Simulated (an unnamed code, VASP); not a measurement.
# Cu2O (Cuprite) in two plane-wave programs

Aim: how closely do two programs agree when they are given the same cell, functional and k mesh? The cell is taken from a series of runs on this material, whose earlier steps may have relaxed, scaled, displaced or heated it; both programs get it as it stands.

Method: plane waves, with VASP 6.6.1 beside it; LDA, in the unnamed code.

## Step 1: Starting point

The structure is cubic, space group Pn-3m (No. 224). The conventional cell has a = 4.021 Å, b = 4.021 Å, c = 4.021 Å, α = 90.00°, β = 90.00°, γ = 90.00°. Nearest to O lie 4 Cu at 1.74 Å. Cu has 2 O at 1.74 Å nearest. Farther neighbours and most contacts between anions are not listed.

As a file:

```
O Cu
1.0
     4.02107    0.00000    0.00000
     0.00000    4.02107    0.00000
     0.00000    0.00000    4.02107
O Cu
2 4
Direct
  0.00000 0.00000 0.00000
  0.50000 0.50000 0.50000
  0.25000 0.25000 0.25000
  0.25000 0.75000 0.75000
  0.75000 0.75000 0.25000
  0.75000 0.25000 0.75000
```

## Step 2: VASP: zone-centre phonons, LDA

Second derivatives magnify differences that forces hide, and they need a tight electronic threshold.

Lines of VASP's logs that name or quote its potential files are left out.

Input file INCAR:

```
SYSTEM = Cu2O
PREC = Accurate
ENCUT = 600
EDIFF = 1E-08
NELM = 120
ISMEAR = 0
SIGMA = 0.01
LREAL = .FALSE.
ALGO = Normal
GGA = CA
NBANDS = 34
LASPH = .TRUE.
LORBIT = 11
LWAVE = .FALSE.
LCHARG = .FALSE.
ISIF = 2
IBRION = 8
LEPSILON = .TRUE.
GGA_COMPAT = .FALSE.
EFERMI = MIDGAP
KPAR = 2
```

Input file POSCAR:

```
Cu2O
1.0
    4.0210654313      0.0000000000      0.0000000000
    0.0000000000      4.0210654313      0.0000000000
    0.0000000000      0.0000000000      4.0210654313
O Cu
2 4
Direct
    0.0000000000      0.0000000000      0.0000000000
    0.5000000000      0.5000000000      0.5000000000
    0.2500000000      0.2500000000      0.2500000000
    0.2500000000      0.7500000000      0.7500000000
    0.7500000000      0.7500000000      0.2500000000
    0.7500000000      0.2500000000      0.7500000000
```

Input file KPOINTS:

```
Automatic mesh
0
Gamma
8 8 8
0 0 0
```

Potentials, in the order of the species: O and Cu (LDA family, release 64).

Launch:

```bash
$ mpirun -np 2 vasp_std
```

Numbers of over 12 decimals in the logs are rounded to 6 here.

Output:

```text
[banner, memory and clock lines left out]
running    2 mpi-ranks, on    1 nodes
 distrk:  each k-point on    1 cores,    2 groups
 distr:  one band on    1 cores,    1 groups

 POSCAR found type information on POSCAR O Cu
 POSCAR found :  2 types and       6 ions
 LDA part: xc-table for (Slater(with rela. corr.)+CA(PZ))
 , standard interpolation
 POSCAR, INCAR and KPOINTS ok, starting setup
 FFT: planning ... GRIDC
 FFT: planning ... GRID_SOFT
 FFT: planning ... GRID
 WAVECAR not read
 entering main loop
       N       E                     dE             d eps       ncg     rms          rms(c)
DAV:   1     0.569235421702E+03    0.56924E+03   -0.28055E+04  2396   0.312E+03
DAV:   2     0.637364238336E+02   -0.50550E+03   -0.48972E+03  2384   0.529E+02
DAV:   3    -0.322564794001E+02   -0.95993E+02   -0.92755E+02  3092   0.256E+02
DAV:   4    -0.387031347590E+02   -0.64467E+01   -0.63370E+01  3604   0.733E+01
DAV:   5    -0.387792926628E+02   -0.76158E-01   -0.76050E-01  3388   0.971E+00    0.196E+01
DAV:   6    -0.350131080728E+02    0.37662E+01   -0.61520E+01  3162   0.163E+02    0.113E+01
DAV:   7    -0.321212740892E+02    0.28918E+01   -0.15471E+01  3104   0.956E+01    0.318E+00
DAV:   8    -0.321625403827E+02   -0.41266E-01   -0.14204E+00  3302   0.833E+00    0.181E+00
DAV:   9    -0.321088534414E+02    0.53687E-01   -0.48052E-02  3542   0.396E+00    0.508E-01
DAV:  10    -0.321051303218E+02    0.37231E-02   -0.26835E-02  3240   0.250E+00    0.261E-01
DAV:  11    -0.321038510470E+02    0.12793E-02   -0.75356E-03  4022   0.109E+00    0.648E-02
DAV:  12    -0.321037996323E+02    0.51415E-04   -0.92893E-04  3436   0.320E-01    0.158E-02
DAV:  13    -0.321038086471E+02   -0.90149E-05   -0.89996E-05  3062   0.141E-01    0.916E-03
DAV:  14    -0.321038071843E+02    0.14628E-05   -0.10073E-05  2892   0.760E-02    0.187E-03
DAV:  15    -0.321038072277E+02   -0.43393E-07   -0.98168E-07  3480   0.125E-02    0.176E-03
DAV:  16    -0.321038071766E+02    0.51042E-07   -0.20117E-07  3022   0.394E-03    0.339E-04
DAV:  17    -0.321038071765E+02    0.14097E-09   -0.19230E-08  1592   0.195E-03
   1 F= -.32103807E+02 E0= -.32103807E+02  d E =0.000000E+00
 Linear response reoptimize wavefunctions to high precision
DAV:   1    -0.321038071768E+02   -0.30013E-09   -0.14302E-08  2484   0.125E-03
DAV:   2    -0.321038071768E+02   -0.34561E-10   -0.98665E-10  1318   0.292E-04
 Linear response G [H, r] |phi>, progress :
  Direction:   1
       N       E                     dE             d eps       ncg     rms
RMM:   2    -0.153574045753E+03    0.44960E+01   -0.19090E+01  2980   0.959E+01
RMM:   3    -0.159328827031E+03   -0.57548E+01   -0.22384E+01  3673   0.372E+01
RMM:   4    -0.160014925746E+03   -0.68610E+00   -0.17460E+00  3549   0.797E+00
RMM:   5    -0.160061014426E+03   -0.46089E-01   -0.19332E-01  3760   0.253E+00
RMM:   6    -0.160066246519E+03   -0.52321E-02   -0.22598E-02  3866   0.677E-01
RMM:   7    -0.160066983206E+03   -0.73669E-03   -0.26800E-03  3857   0.209E-01
RMM:   8    -0.160067060219E+03   -0.77013E-04   -0.36137E-04  3845   0.728E-02
RMM:   9    -0.160067074793E+03   -0.14574E-04   -0.10528E-04  3830   0.315E-02
RMM:  10    -0.160067078827E+03   -0.40339E-05   -0.73967E-05  3785   0.171E-02
RMM:  11    -0.160067079180E+03   -0.35322E-06   -0.65679E-05  3593   0.135E-02
RMM:  12    -0.160067079310E+03   -0.12990E-06   -0.64601E-05  3227   0.125E-02
RMM:  13    -0.160067079423E+03   -0.11315E-06   -0.65323E-05  2924   0.124E-02
RMM:  14    -0.160067079463E+03   -0.40033E-07   -0.65633E-05  2877   0.124E-02
 Linear response G [H, r] |phi>, progress :
  Direction:   2
       N       E                     dE             d eps       ncg     rms
RMM:   1    -0.157842643056E+03   -0.15784E+03   -0.79121E+02  3363   0.526E+02
RMM:   2    -0.157146968241E+03    0.69567E+00   -0.26002E+01  2962   0.928E+01
RMM:   3    -0.161902818275E+03   -0.47559E+01   -0.21532E+01  3720   0.365E+01
RMM:   4    -0.162574998693E+03   -0.67218E+00   -0.15729E+00  3526   0.795E+00
RMM:   5    -0.162618043297E+03   -0.43045E-01   -0.19416E-01  3775   0.267E+00
RMM:   6    -0.162622807919E+03   -0.47646E-02   -0.20749E-02  3864   0.693E-01
RMM:   7    -0.162623543162E+03   -0.73524E-03   -0.27549E-03  3914   0.219E-01
RMM:   8    -0.162623618390E+03   -0.75227E-04   -0.44665E-04  3892   0.762E-02
RMM:   9    -0.162623636217E+03   -0.17828E-04   -0.17383E-04  3904   0.319E-02
RMM:  10    -0.162623638723E+03   -0.25052E-05   -0.11961E-04  3799   0.172E-02
RMM:  11    -0.162623639528E+03   -0.80571E-06   -0.11483E-04  3759   0.118E-02
RMM:  12    -0.162623637434E+03    0.20943E-05   -0.90938E-05  3334   0.108E-02
RMM:  13    -0.162623637889E+03   -0.45532E-06   -0.94910E-05  3032   0.103E-02
RMM:  14    -0.162623638269E+03   -0.37921E-06   -0.98543E-05  2894   0.105E-02
RMM:  15    -0.162623637159E+03    0.11097E-05   -0.87413E-05  2821   0.106E-02
 Linear response G [H, r] |phi>, progress :
  Direction:   3
[...]
dielectric tensor                  component  2 :    -1.461    18.301    -0.950
 Linear response to external field (no local field effect), progress :
  Direction:   3
       N       E                     dE             d eps       ncg     rms          rms(c)
RMM:   1    -0.172893343053E+01   -0.17289E+01   -0.11928E+01  2661   0.394E+01
[...]
N       E                     dE             d eps       ncg     rms          rms(c)
RMM:   1    -0.158082281347E+01   -0.15808E+01   -0.11381E+01  5602   0.384E+01
RMM:   2    -0.264190539410E+01   -0.10611E+01    0.27267E+00  6369   0.741E+00    0.153E+00
RMM:   3    -0.287591085370E+01   -0.23401E+00    0.36859E-01  6595   0.381E+00    0.868E-01
RMM:   4    -0.294339713232E+01   -0.67486E-01   -0.25440E-02  7376   0.243E+00    0.972E-02
RMM:   5    -0.294852435156E+01   -0.51272E-02    0.34019E-03  7351   0.103E+00    0.693E-02
RMM:   6    -0.295103799572E+01   -0.25136E-02   -0.14311E-04  6986   0.516E-01    0.279E-02
RMM:   7    -0.295255306101E+01   -0.15151E-02   -0.54086E-04  6864   0.259E-01    0.103E-02
RMM:   8    -0.295274499520E+01   -0.19193E-03   -0.36546E-04  7989   0.117E-01    0.105E-02
RMM:   9    -0.295270242484E+01    0.42570E-04   -0.39354E-05  8024   0.335E-02    0.178E-03
RMM:  10    -0.295273804951E+01   -0.35625E-04   -0.34309E-06  7476   0.102E-02    0.201E-03
RMM:  11    -0.295272593404E+01    0.12115E-04   -0.63135E-07  8272   0.356E-03    0.742E-04
RMM:  12    -0.295270655761E+01    0.19376E-04   -0.38647E-07  8346   0.200E-03    0.109E-04
RMM:  13    -0.295270861064E+01   -0.20530E-05   -0.25330E-07  8240   0.907E-04    0.559E-05
RMM:  14    -0.295270914537E+01   -0.53473E-06   -0.25883E-07  7633   0.746E-04    0.185E-05
RMM:  15    -0.295270977652E+01   -0.63115E-06   -0.24364E-07  5348   0.713E-04    0.604E-06
 change of polarisation eV/A/(eV/A) component  2 :    -0.384     5.793    -0.339
 dielectric tensor                  component  2 :    -1.069    17.123    -0.944
 Linear response to external field, progress :
  Direction:   3
       N       E                     dE             d eps       ncg     rms          rms(c)
RMM:   1    -0.158080227666E+01   -0.15808E+01   -0.11381E+01  5604   0.384E+01
RMM:   2    -0.264191947192E+01   -0.10611E+01    0.27263E+00  6377   0.741E+00    0.153E+00
RMM:   3    -0.287596092152E+01   -0.23404E+00    0.36782E-01  6595   0.381E+00    0.868E-01
RMM:   4    -0.294332541054E+01   -0.67364E-01   -0.24969E-02  7366   0.243E+00    0.968E-02
RMM:   5    -0.294849541540E+01   -0.51700E-02    0.33732E-03  7344   0.103E+00    0.691E-02
RMM:   6    -0.295102532121E+01   -0.25299E-02   -0.17768E-04  6993   0.518E-01    0.280E-02
RMM:   7    -0.295254867360E+01   -0.15234E-02   -0.55089E-04  6864   0.258E-01    0.103E-02
RMM:   8    -0.295274905023E+01   -0.20038E-03   -0.36532E-04  7984   0.117E-01    0.107E-02
RMM:   9    -0.295269673934E+01    0.52311E-04   -0.39057E-05  8011   0.335E-02    0.177E-03
RMM:  10    -0.295273679043E+01   -0.40051E-04   -0.33200E-06  7487   0.102E-02    0.205E-03
RMM:  11    -0.295272371296E+01    0.13077E-04   -0.57626E-07  8284   0.355E-03    0.757E-04
RMM:  12    -0.295270328163E+01    0.20431E-04   -0.30790E-07  8336   0.204E-03    0.111E-04
RMM:  13    -0.295270536435E+01   -0.20827E-05   -0.19974E-07  8273   0.918E-04    0.589E-05
RMM:  14    -0.295270579301E+01   -0.42866E-06   -0.17126E-07  7663   0.749E-04    0.221E-05
RMM:  15    -0.295270655076E+01   -0.75775E-06   -0.21014E-07  5425   0.717E-04    0.603E-06
 change of polarisation eV/A/(eV/A) component  3 :    -0.325    -0.398     5.793
 dielectric tensor                  component  3 :    -0.905    -1.108    17.123
 Linear response DOF=           2
 Linear response progress:
  Degree of freedom:   1/  2
       N       E                     dE             d eps       ncg     rms          rms(c)
RMM:   1    -0.436661020116E+00   -0.43666E+00   -0.20900E-01 14046   0.610E+00
RMM:   2    -0.357361496268E+00    0.79300E-01   -0.45542E-02  8825   0.251E+00    0.161E-01
RMM:   3    -0.359997303170E+00   -0.26358E-02   -0.68033E-03 10865   0.551E-01    0.749E-02
RMM:   4    -0.360881336266E+00   -0.88403E-03   -0.87148E-04  9053   0.331E-01    0.878E-02
RMM:   5    -0.361457493502E+00   -0.57616E-03   -0.32054E-04  9155   0.211E-01    0.164E-02
RMM:   6    -0.361448219663E+00    0.92738E-05   -0.97812E-05 11372   0.553E-02    0.758E-03
RMM:   7    -0.361409978546E+00    0.38241E-04   -0.45177E-06  9866   0.156E-02    0.329E-03
RMM:   8    -0.361440800303E+00   -0.30822E-04   -0.10597E-06 11454   0.657E-03    0.107E-03
RMM:   9    -0.361439040867E+00    0.17594E-05    0.31749E-08 10960   0.248E-03    0.227E-04
RMM:  10    -0.361436891340E+00    0.21495E-05   -0.10768E-07 11616   0.881E-04    0.817E-05
RMM:  11    -0.361437010427E+00   -0.11909E-06   -0.19160E-09 10084   0.446E-04    0.339E-05
RMM:  12    -0.361437306460E+00   -0.29603E-06   -0.80902E-09 11208   0.322E-04    0.872E-06
RMM:  13    -0.361437372856E+00   -0.66395E-07    0.21055E-08 11237   0.282E-04    0.556E-06
RMM:  14    -0.361437371716E+00    0.11396E-08   -0.19815E-08 12416   0.259E-04    0.432E-06
 first order change of Fermi-energy   0.47488E-04
 force on displaced ion       1 direction 1 : -28.367  -0.000   0.000
 Born effective charge ion    1 direction 1 :  -2.108   0.000   0.000
 Linear response progress:
  Degree of freedom:   2/  2
       N       E                     dE             d eps       ncg     rms          rms(c)
RMM:   1    -0.251648627191E+00   -0.25165E+00   -0.47718E-01 15791   0.902E+00
RMM:   2    -0.243771959711E+00    0.78767E-02   -0.14611E-02 12707   0.168E+00    0.174E-01
RMM:   3    -0.244664787278E+00   -0.89283E-03   -0.49455E-03 15367   0.484E-01    0.113E-01
RMM:   4    -0.245020159745E+00   -0.35537E-03   -0.47352E-04 15408   0.166E-01    0.125E-02
RMM:   5    -0.244999604417E+00    0.20555E-04   -0.40095E-05 15814   0.357E-02    0.716E-03
RMM:   6    -0.244994505526E+00    0.50989E-05   -0.29994E-06 15176   0.127E-02    0.283E-03
RMM:   7    -0.244999043704E+00   -0.45382E-05    0.61757E-07 13742   0.750E-03    0.118E-03
RMM:   8    -0.244998745865E+00    0.29784E-06   -0.28483E-07 13796   0.379E-03    0.526E-04
RMM:   9    -0.244995032111E+00    0.37138E-05    0.29300E-09 16581   0.158E-03    0.224E-04
RMM:  10    -0.244994299442E+00    0.73267E-06   -0.11358E-07 15239   0.508E-04    0.111E-04
RMM:  11    -0.244993594362E+00    0.70508E-06   -0.11808E-08 15126   0.338E-04    0.374E-05
RMM:  12    -0.244993391399E+00    0.20296E-06   -0.42364E-08 14828   0.307E-04    0.959E-06
RMM:  13    -0.244993388566E+00    0.28328E-08   -0.26482E-08 17244   0.245E-04    0.720E-06
 first order change of Fermi-energy   0.50554E-04
 force on displaced ion       3 direction 1 : -15.984 -14.858 -14.858
 Born effective charge ion    3 direction 1 :   1.040   0.322   0.322
 Born effective charges drift removed
 Linear response finished
```

## Going back: too coarse a k mesh for the dielectric tensor

The dielectric tensor of VASP's phonon run in step 2 comes from a 8×8×8 mesh. It converges far more slowly with the k mesh than the energy does, because the transitions with the least energy weigh most and often lie in a small part of the zone. VASP doesn't warn of that, so only denser meshes can show it.

The rerun has a denser mesh (without the modes, to save time). Changes to INCAR:

```diff
-IBRION = 8
-KPAR = 2
```

KPOINTS:

```
Automatic mesh
0
Gamma
32 32 32
0 0 0
```

VASP rounds the bands to 40 for these ranks. The runs of the test:

| run | k mesh | ε∞ xx |
| --- | --- | --- |
| first run | 8×8×8 | 17.123 |
| the same again | 8×8×8 | 17.124 |
| test | 12×12×12 | 13.753 |
| test | 16×16×16 | 12.767 |
| test | 24×24×24 | 12.227 |
| rerun | 32×32×32 | 12.120 |

The last step of the series changes these results by at most 0.108 in ε∞, which is about how well the rerun is converged in this setting. The first run was on 2 MPI ranks of Intel Xeon Platinum 8488C (Sapphire Rapids), shared host. The new runs used another build of VASP 6.6.1, and the rerun was on 8 MPI ranks of AMD EPYC (Zen 3) in a virtual machine, shared host.

ε∞ xx goes from 17.123 to 12.120 (-29.2 %). These values supersede the first ones. Other numbers and conclusions above still rest on the first settings, and may be off too.

(Continued in part 2 of 3.)

[Lines on the potential files, build, host, timing and source positions are cut from VASP's logs without a mark.]

[Logs are printed without paths, hosts, clocks, repeated set-up lines and the standing remarks that a program may print on its own settings, such as how far it seeks lower states.]

[Hosts, paths, dates, database ids (printed as entryN), source tags and the programs' standing remarks are cut or masked in the printed files.]

[VASP runs that did not converge can be left out without a line of their own.]
